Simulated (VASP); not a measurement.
# LiSe6 (P6/mmm) in VASP: further runs

The runs below take LiSe6 through relaxation of cell and atoms, single point, with PBE+D3(BJ).

Everything below comes from runs of VASP 6.6.1. Logs are shortened: lines on timing, memory, paths and dates and some standing lists are left out, and cuts for length are marked.

**1. The crystal as given**

The structure is hexagonal, space group P6/mmm (No. 191). Conventional cell: a = 6.717 Å, b = 6.717 Å, c = 2.200 Å, α = 90.00°, β = 90.00°, γ = 120.00°. Li (site symmetry 6/mmm) has 2 Li at 2.20 Å and 12 Se at 2.49 Å as nearest neighbours. Around Se (site symmetry m2m) lie 5 Se at 2.20 to 2.24 Å and 2 Li at 2.49 Å.

The cell was built by a generator and needn't be a form met in nature.

**2. Relaxation of cell and atoms, PBE+D3(BJ)**

The input, INCAR:

```
SYSTEM = LiSe6
ALGO     = Normal         ! electronic algorithm
EDIFF    = 1E-6           ! SCF threshold, eV
EDIFFG   = -0.04          ! ionic threshold
ENCUT    = 600            ! plane-wave cutoff, eV
GGA      = PE             ! functional
IBRION   = 2              ! ionic algorithm
ISIF     = 3              ! what is computed and relaxed
ISMEAR   = 0              ! smearing method
IVDW     = 12             ! dispersion correction
LASPH    = .True.         ! aspherical terms in the spheres
LCHARG   = .False.        ! write CHGCAR
LREAL    = .False.        ! projectors in reciprocal space
LWAVE    = .False.        ! write WAVECAR
NELM     = 100            ! most SCF steps
NSW      = 90             ! ionic steps
PREC     = Accurate       ! precision mode
SIGMA    = 0.1            ! smearing width, eV
```

The input, KPOINTS:

```
k-points
0
Gamma
  3 3 8
  0 0 0
```

The input, POSCAR:

```
LiSe6
1.0
    6.7167599800      0.0000000000      0.0000000000
   -3.3583799900      5.8168847700      0.0000000000
    0.0000000000      0.0000000000      2.2000000000
Li Se
1 6
Direct
    0.0000000000      0.0000000000      0.5000000000
    0.3333333300      0.3333333300      0.0000000000
    0.0000000000      0.6666666700      0.0000000000
    0.6666666700      0.0000000000      0.0000000000
    0.0000000000      0.3333333300      0.0000000000
    0.6666666700      0.6666666700      0.0000000000
    0.3333333300      0.0000000000      0.0000000000
```

Potentials or basis: VASP PAW PBE potentials, release 64 (Li_sv, Se).

On the command line:

```
$ cat potpaw_PBE.64/Li_sv/POTCAR potpaw_PBE.64/Se/POTCAR > POTCAR
$ mpirun -np 1 vasp_std > vasp.out
```

OUTCAR:

```text
SYSTEM = LiSe6
   EDIFF = 1E-6
   EDIFFG = -0.04
   ENCUT = 600
   GGA = PE
   IBRION = 2
   ISIF = 3
   ISMEAR = 0
   IVDW = 12
   LASPH = .True.
   LREAL = .False.
   NELM = 100
   NSW = 90
   PREC = Accurate
 IVDW          = 12

 ion  position               nearest neighbor table
   1  0.000  0.000  0.500-   2 2.49   3 2.49   5 2.49   6 2.49   2 2.49   3 2.49   5 2.49   6 2.49
                             4 2.49   4 2.49   7 2.49   7 2.49
   2  0.333  0.333  0.000-   7 2.24   5 2.24   6 2.24   1 2.49   1 2.49
   3  0.000  0.667  0.000-   7 2.24   6 2.24   5 2.24   1 2.49   1 2.49
   4  0.667  0.000  0.000-   5 2.24   6 2.24   7 2.24   1 2.49   1 2.49
   5  0.000  0.333  0.000-   4 2.24   2 2.24   3 2.24   1 2.49   1 2.49
   6  0.667  0.667  0.000-   4 2.24   3 2.24   2 2.24   1 2.49   1 2.49
   7  0.333  0.000  0.000-   2 2.24   3 2.24   4 2.24   1 2.49   1 2.49

  LATTYP: Found a hexagonal cell.
 ALAT       =     6.7167599800
 C/A-ratio  =     0.3275388739

  Lattice vectors:

 A1 = (   6.7167599800,   0.0000000000,   0.0000000000)
 A2 = (  -3.3583799900,   5.8168847700,   0.0000000000)
 A3 = (   0.0000000000,   0.0000000000,   2.2000000000)

Analysis of symmetry for initial positions (statically):
=====================================================================
 Subroutine PRICEL returns:
 Original cell was already a primitive cell.

 Routine SETGRP: Setting up the symmetry group for a
 hexagonal supercell.

 Subroutine GETGRP returns: Found 24 space group operations
 (whereof 24 operations were pure point group operations)
 out of a pool of 24 trial point group operations.

The static configuration has the point symmetry D_6h.

Analysis of symmetry for dynamics (positions and initial velocities):
=====================================================================
 Subroutine PRICEL returns:
 Original cell was already a primitive cell.

 Routine SETGRP: Setting up the symmetry group for a
 hexagonal supercell.

 Subroutine GETGRP returns: Found 24 space group operations
 (whereof 24 operations were pure point group operations)
 out of a pool of 24 trial point group operations.

The dynamic configuration has the point symmetry D_6h.

 Subroutine INISYM returns: Found 24 space group operations
 (whereof 24 operations are pure point group operations),
 and found     1 'primitive' translations

----------------------------------------------------------------------------------------

                                     Primitive cell

  volume of cell :      85.9554

  direct lattice vectors                    reciprocal lattice vectors
     6.716759980  0.000000000  0.000000000     0.148881306  0.085956662  0.000000000
    -3.358379990  5.816884770  0.000000000     0.000000000  0.171913325  0.000000000
     0.000000000  0.000000000  2.200000000     0.000000000  0.000000000  0.454545455

  length of vectors
     6.716759980  6.716759977  2.200000000     0.171913325  0.171913325  0.454545455

  position of ions in fractional coordinates (direct lattice)
     0.000000000  0.000000000  0.500000000
     0.333333330  0.333333330  0.000000000
     0.000000000  0.666666670  0.000000000
     0.666666670  0.000000000  0.000000000
     0.000000000  0.333333330  0.000000000
     0.666666670  0.666666670  0.000000000
     0.333333330  0.000000000  0.000000000

  ion indices of the primitive-cell ions
   primitive index   ion index
                 1           1
                 2           2
                 3           3
                 4           4
                 5           5
                 6           6
                 7           7

----------------------------------------------------------------------------------------

 KPOINTS: k-points

Automatic generation of k-mesh.
 Grid dimensions read from file:
 generate k-points for:    3    3    8

 Generating k-lattice:

  Cartesian coordinates                     Fractional coordinates (reciprocal lattice)
     0.049627102  0.028652221  0.000000000     0.333333333  0.000000000  0.000000000
     0.000000000  0.057304442  0.000000000     0.000000000  0.333333333  0.000000000
     0.000000000  0.000000000  0.056818182     0.000000000  0.000000000  0.125000000

  Length of vectors
     0.057304442  0.057304442  0.056818182

  Shift w.r.t. Gamma in fractional coordinates (k-lattice)
     0.000000000  0.000000000  0.000000000

 Subroutine IBZKPT returns following result:
 ===========================================

 Found     15 irreducible k-points:

 Following reciprocal coordinates:
            Coordinates               Weight
  0.000000  0.000000  0.000000      1.000000
  0.333333  0.000000  0.000000      6.000000
  0.333333  0.333333  0.000000      2.000000
  0.000000  0.000000  0.125000      2.000000
  0.333333  0.000000  0.125000     12.000000
  0.333333  0.333333  0.125000      4.000000
  0.000000  0.000000  0.250000      2.000000
  0.333333  0.000000  0.250000     12.000000
  0.333333  0.333333  0.250000      4.000000
  0.000000  0.000000  0.375000      2.000000
  0.333333  0.000000  0.375000     12.000000
  0.333333  0.333333  0.375000      4.000000
  0.000000  0.000000  0.500000      1.000000
  0.333333  0.000000  0.500000      6.000000
  0.333333  0.333333  0.500000      2.000000
   k-points           NKPTS =     15   k-points in BZ     NKDIM =     15   number of bands    NBANDS=     23
   number of dos      NEDOS =    301   number of ions     NIONS =      7
   total plane-waves  NPLWV =  52488
   dimension x,y,z NGX =    54 NGY =   54 NGZ =   18
   dimension x,y,z NGXF=   108 NGYF=  108 NGZF=   36
   ions per type =               1   6
   NGX,Y,Z   is equivalent  to a cutoff of  13.37, 13.37, 13.60 a.u.
   NGXF,Y,Z  is equivalent  to a cutoff of  26.73, 26.73, 27.20 a.u.
 SYSTEM =  LiSe6
   PREC   = accura    normal or accurate (medium, high low for compatibility)
   ISTART =      0    job   : 0-new  1-cont  2-samecut
   ICHARG =      2    charge: 1-file 2-atom 10-const
   ISPIN  =      1    spin polarized calculation?
   LNONCOLLINEAR =      F non collinear calculations
   LSORBIT =      F    spin-orbit coupling
   LASPH  =      T    aspherical Exc in radial PAW
   ENCUT  =  600.0 eV  44.10 Ry    6.64 a.u.  13.42 13.42  4.39*2*pi/ulx,y,z
   NELM   =    100;   NELMIN=  2; NELMDL= -5     # of ELM steps
   EDIFF  = 0.1E-05   stopping-criterion for ELM
   LREAL  =      F    real-space projection
   EDIFFG = -.4E-01   stopping-criterion for IOM
   NSW    =     90    number of steps for IOM
   IBRION =      2    ionic relax: 0-MD 1-quasi-New 2-CG
   NFREE  =      1    steps in history (QN), initial steepest desc. (CG)
   ISIF   =      3    stress and relaxation
   ISYM   =      2    0-nonsym 1-usesym 2-fastsym
   POTIM  = 0.5000    time-step for ionic-motion
   TEBEG  =    0.0;   TEEND  =   0.0 temperature during run
   PSTRESS=    0.0 pullay stress
   NELECT =      39.0000    total number of electrons
   NUPDOWN=      -1.0000    fix difference up-down
   EMIN   =  10.00;   EMAX   =-10.00  energy-range for DOS
   EFERMI =   0.00;   METHOD = LEGACY
   ISMEAR =     0;   SIGMA  =   0.10  broadening in eV -4-tet -1-fermi 0-gaus
   EFERMI_NEDOS =   21; number of points for ismear=-14 and -15
   IALGO  =     38    algorithm
   IMIX   =      4    mixing-type and parameters
     AMIX     =   0.40;   BMIX     =  1.00
     AMIX_MAG =   1.60;   BMIX_MAG =  1.00
  volume/ion in A,a.u.               =      12.28        82.87
  Fermi-wavevector in a.u.,A,eV,Ry     =   1.257975  2.377228 21.531238  1.582501
  Thomas-Fermi vector in A             =   2.391608
   LORBIT       =      0    0 simple, 1 ext, 2 COOP (PROOUT), +10 PAW based schemes
   GGA     = PE    functional components
   LHFCALC =     F    Hartree Fock is set to
   AEXX    =    0.0000 exact exchange contribution
   IVDW    =    12    specifies the selected vdW correction
   LEPSILON=     F    determine dielectric tensor
   LRPA    =     F    only Hartree local field effects (RPA)
 conjugate gradient relaxation of ions
 non-spin polarized calculation
 Gauss-broadening in eV      SIGMA  =   0.10
  energy-cutoff  :      600.00
  volume of cell :       85.96
 maximum number of plane-waves:      2912
 NGX is ok and might be reduce to    54
   NGX = 27   NGY = 27   NGZ =  9

--------------------------------------- Ionic step        1  -------------------------------------------

 number of electron      39.0000005 magnetization

 Free energy of the ion-electron system (eV)
  ---------------------------------------------------
  ext. energy  EPLUGINS =         0.00000000
  ---------------------------------------------------
  free energy    TOTEN  =         0.08393923 eV

  energy without entropy =        0.09946866  energy(sigma->0) =        0.09170394

 E-fermi :  12.5719     XC(G=0): -12.1504

 val. band max:       12.5619911773   @ k =   0.3333   0.0000   0.5000
 cond. band min:      12.6988584518   @ k =   0.3333   0.0000   0.5000
 fundamental gap:      0.1368672745
 Fermi energy:        12.5719413222

 k-point     1 :       0.0000    0.0000    0.0000
  band No.  band energies     occupation
      1     -35.4733      2.00000
      2     -10.9602      2.00000
      3      -8.2434      2.00000
      4      -8.2434      2.00000
      5      -7.9453      2.00000
      6      -7.9453      2.00000
[... 421 lines left out ...]
  energy  without entropy=       -4.3476853181  energy(sigma->0) =       -4.35545003

--------------------------------------- Ionic step        2  -------------------------------------------

 number of electron      38.9999991 magnetization

 E-fermi :  -0.7856     XC(G=0):  -6.8522

 val. band max:       -0.7977626913   @ k =   0.3333   0.0000   0.0000
 cond. band min:      -0.7643123381   @ k =   0.3333   0.3333   0.1250
 fundamental gap:      0.0334503532
 Fermi energy:        -0.7856378887

 k-point     1 :       0.0000    0.0000    0.0000
  band No.  band energies     occupation
      1     -49.7427      2.00000
      2     -13.4373      2.00000
      3     -12.9750      2.00000
      4     -12.9750      2.00000
      5     -12.7744      2.00000
      6     -12.7744      2.00000
[... 462 lines left out ...]
  FREE ENERGIE OF THE ION-ELECTRON SYSTEM (eV)
  ---------------------------------------------------
  free  energy   TOTEN  =       -23.9653872818 eV

  energy  without entropy=      -23.9433717763  energy(sigma->0) =      -23.95437953

[... ionic steps 4 to 10 ...]

--------------------------------------- Ionic step       11  -------------------------------------------

 number of electron      39.0000017 magnetization

------------------------ aborting loop because EDIFF is reached ----------------------------------------

 Edisp (eV)   -2.19797

 E8    (eV) :    -0.8964
[... 79 lines left out ...]
  energy  without entropy=      -24.4958496314  energy(sigma->0) =      -24.50409643

--------------------------------------- Ionic step       13  -------------------------------------------

 number of electron      39.0000020 magnetization

 Free energy of the ion-electron system (eV)
  ---------------------------------------------------
  ext. energy  EPLUGINS =         0.00000000
  ---------------------------------------------------
  free energy    TOTEN  =       -22.31629785 eV

  energy without entropy =      -22.30070805  energy(sigma->0) =      -22.30850295

 E-fermi :   3.5015     XC(G=0):  -8.9570

 val. band max:        3.4805934050   @ k =   0.3333   0.0000   0.2500
 cond. band min:       3.5313634853   @ k =   0.3333   0.3333   0.3750
 fundamental gap:      0.0507700803
 Fermi energy:         3.5014871607

 k-point     1 :       0.0000    0.0000    0.0000
  band No.  band energies     occupation
      1     -44.0597      2.00000
      2     -12.3874      2.00000
      3     -11.3332      2.00000
      4     -11.3332      2.00000
      5     -10.9892      2.00000
      6     -10.9892      2.00000
[... 417 lines left out ...]
  FREE ENERGIE OF THE ION-ELECTRON SYSTEM (eV)
  ---------------------------------------------------
  free  energy   TOTEN  =       -24.5171933113 eV

  energy  without entropy=      -24.5016035089  energy(sigma->0) =      -24.50939841

 reached required accuracy - stopping structural energy minimisation
```

It took 4.8 min on 1 thread of Intel Xeon Platinum 8488C (Sapphire Rapids), shared host; peak memory 0.24 GiB.

What came out:

```yaml
Free_energy: -24.5172 eV
Relaxed_volume: 24.01 Å³/atom
Relaxed_cell: a = 8.551 Å, b = 8.551 Å, c = 2.654 Å, α = 90.00°, β = 90.00°, γ = 120.00°
Space_group_after_relaxing_to_0.05_Å: P6/mmm (No. 191)
Energy_gained_by_relaxing: 2879.1 meV/atom
Ionic_steps: 13
Pressure_after_relaxing: 0.2 GPa
Largest_force_after_relaxing: 0.010 eV/Å
Dispersion_energy_per_atom: -0.314 eV
```

Forces in eV/Å, atoms in the order of the input:
```
Li   0.000  0.000  0.000
Se  -0.005 -0.008  0.000
Se  -0.005  0.008  0.000
Se   0.010  0.000  0.000
Se   0.005 -0.008  0.000
Se   0.005  0.008  0.000
Se  -0.010  0.000  0.000
```

The path:
```
step  energy change (eV)  largest force (eV/Å)  pressure (GPa)  volume (Å³)
   1              0.0000                1.1786          136.54        85.96
   2            -13.6908                0.0877           -8.41       292.60
   3            -19.6022                0.3943           -0.13       166.38
   4            -19.6045                0.4022            0.53       164.42
   5            -20.0207                0.3048           -0.23       166.50
   6            -19.4341                0.2521            2.48       169.74
   7            -20.0935                0.2799            0.14       167.64
   8            -20.0971                0.2901            0.02       167.44
   9            -20.1206                0.2269           -0.06       167.65
  10            -20.1492                0.0629           -0.12       168.13
  11            -20.1506                0.0164           -0.10       168.26
  12            -20.1491                0.0149            0.56       167.83
  13            -20.1540                0.0098            0.18       168.07
```

Final structure:
```cif
data_structure
_symmetry_space_group_name_H-M 'P 1'
_symmetry_Int_Tables_number 1
_cell_length_a 8.5514
_cell_length_b 8.5514
_cell_length_c 2.6539
_cell_angle_alpha 90.000
_cell_angle_beta 90.000
_cell_angle_gamma 120.000
_cell_volume 168.07
loop_
_atom_site_label
_atom_site_type_symbol
_atom_site_fract_x
_atom_site_fract_y
_atom_site_fract_z
_atom_site_occupancy
Li1 Li 0.00000 0.00000 0.50000 1
Se1 Se 0.32801 0.32801 0.00000 1
Se2 Se 0.00000 0.67199 0.00000 1
Se3 Se 0.67199 0.00000 0.00000 1
Se4 Se 0.00000 0.32801 0.00000 1
Se5 Se 0.67199 0.67199 0.00000 1
Se6 Se 0.32801 0.00000 0.00000 1
```

Caveat: the k mesh is coarse (spacing up to 0.36 Å⁻¹), so the values aren't converged; the cutoff is under 1.25 times the usual one of these potentials, so pressure, stress and relaxed cells hold a basis-set (Pulay) error; the volume moved by over 15 % at a fixed basis, so the end points are rough; the bands computed are all filled at some k points, so no gap is given.

**3. Single point, PBE+D3(BJ)**

This run uses another cell than the first one, of 24.42 Å³/atom, 1.989 times its volume.

The input, INCAR:

```
ALGO     = Fast           # electronic algorithm
EDIFF    = 1E-7           # SCF threshold, eV
ENCUT    = 520            # plane-wave cutoff, eV
GGA      = PE             # functional
ISIF     = 2              # what is computed and relaxed
ISMEAR   = 0              # smearing method
IVDW     = 12             # dispersion correction
LASPH    = True           # aspherical terms in the spheres
LCHARG   = True           # write CHGCAR
LELF     = True           # ELF
LREAL    = False          # projectors in reciprocal space
LVHAR    = True         
LWAVE    = False          # write WAVECAR
NBANDS   = 28             # bands
NELM     = 100            # most SCF steps
PREC     = Accurate       # precision mode
SIGMA    = 0.1            # smearing width, eV
```

The input, KPOINTS:

```
k-points
0
Gamma
  6 6 14
```

The input, POSCAR:

```
LiSe6
1.0
    8.6409339191      0.0000000000      0.0000000000
   -4.3204669596      7.4832682864      0.0000000000
    0.0000000000      0.0000000000      2.6440358951
Li Se
1 6
Direct
    0.0000000000      0.0000000000      0.5000000000
    0.3240178591      0.3240178591      0.0000000000
    0.0000000000      0.6759821409      0.0000000000
    0.6759821409      0.0000000000      0.0000000000
    0.0000000000      0.3240178591      0.0000000000
    0.6759821409      0.6759821409      0.0000000000
    0.3240178591      0.0000000000      0.0000000000
```

Potentials or basis: VASP PAW PBE potentials, release 64 (Li_sv, Se).

On the command line:

```
$ cat potpaw_PBE.64/Li_sv/POTCAR potpaw_PBE.64/Se/POTCAR > POTCAR
$ mpirun -np 1 vasp_std > vasp.out
```

It took 4.9 min on 1 thread of Intel Xeon Platinum 8259CL at 2.50GHz (Skylake/Cascade Lake), shared host; peak memory 0.41 GiB.

The run converged. Its results:

| Property | Result |
| --- | --- |
| Free energy | -24.3580 eV |
| Band gap on the k mesh | none (metal or under the smearing width) |
| Dispersion energy per atom | -0.309 eV |

Levels at points of the mesh, in eV from the Fermi level:
```csv
k point,band 17,band 18,band 19,band 20,band 21,band 22
"(0.00, 0.00, 0.00)",-1.53,0.58,1.21,2.03,3.49,3.87
"(0.50, 0.00, 0.00)",-0.63,-0.61,0.41,3.34,3.67,3.81
"(0.00, 0.00, 0.50)",-2.65,-0.76,-0.76,-0.12,-0.12,1.07
"(0.50, 0.00, 0.50)",-2.12,-2.02,-1.93,0.30,1.10,1.11
```

Caveat: the cutoff is under 1.25 times the usual one of these potentials, so pressure, stress and relaxed cells hold a basis-set (Pulay) error; pairwise dispersion overbinds metals, which lowers pressure and volume.

In VASP's log, the TOTEN of an electronic step leaves out the dispersion correction, which the final TOTEN includes.

A second look at the settings:

There is a warning in the output of one of the VASP runs behind these results (LiSe6, PBE+D3(BJ), 3×3×8 mesh):

```
Your highest band is occupied at some k-points! Unless you are
performing a calculation for an insulator or semiconductor, without
unoccupied bands, you have included TOO FEW BANDS!! Please increase
the parameter NBANDS in file INCAR to ensure that the highest band
is unoccupied at all k-points. It is always recommended to include
a few unoccupied bands to accelerate the convergence of
molecular-dynamics runs (even for insulators or semiconductors),
since the presence of unoccupied bands improves wavefunction
prediction and helps to suppress 'band-crossings'.
```

With 23 bands the highest one wasn't always empty. A run without an empty band can't tell whether further states should be occupied, and if they should, its results are off.

The run was repeated with this line in the INCAR, all else as before:

```
NBANDS = 33
```

The warning no longer appears.

|  | first run | second run |
| --- | --- | --- |
| energy per atom, σ → 0 (eV) | -3.5013 | -3.5013 |
| relaxed volume per atom (Å³) | 24.01 | 24.01 |
| relaxed length of the first cell vector (Å) | 8.551 | 8.551 |
| relaxed length of the third cell vector (Å) | 2.654 | 2.654 |

Here the values hardly move, which could only be known by checking.

Both runs used VASP 6.6.1, the later one in a build with local bug fixes. The second took 280 s on one core of an Intel Xeon 6975P-C, on a shared host.
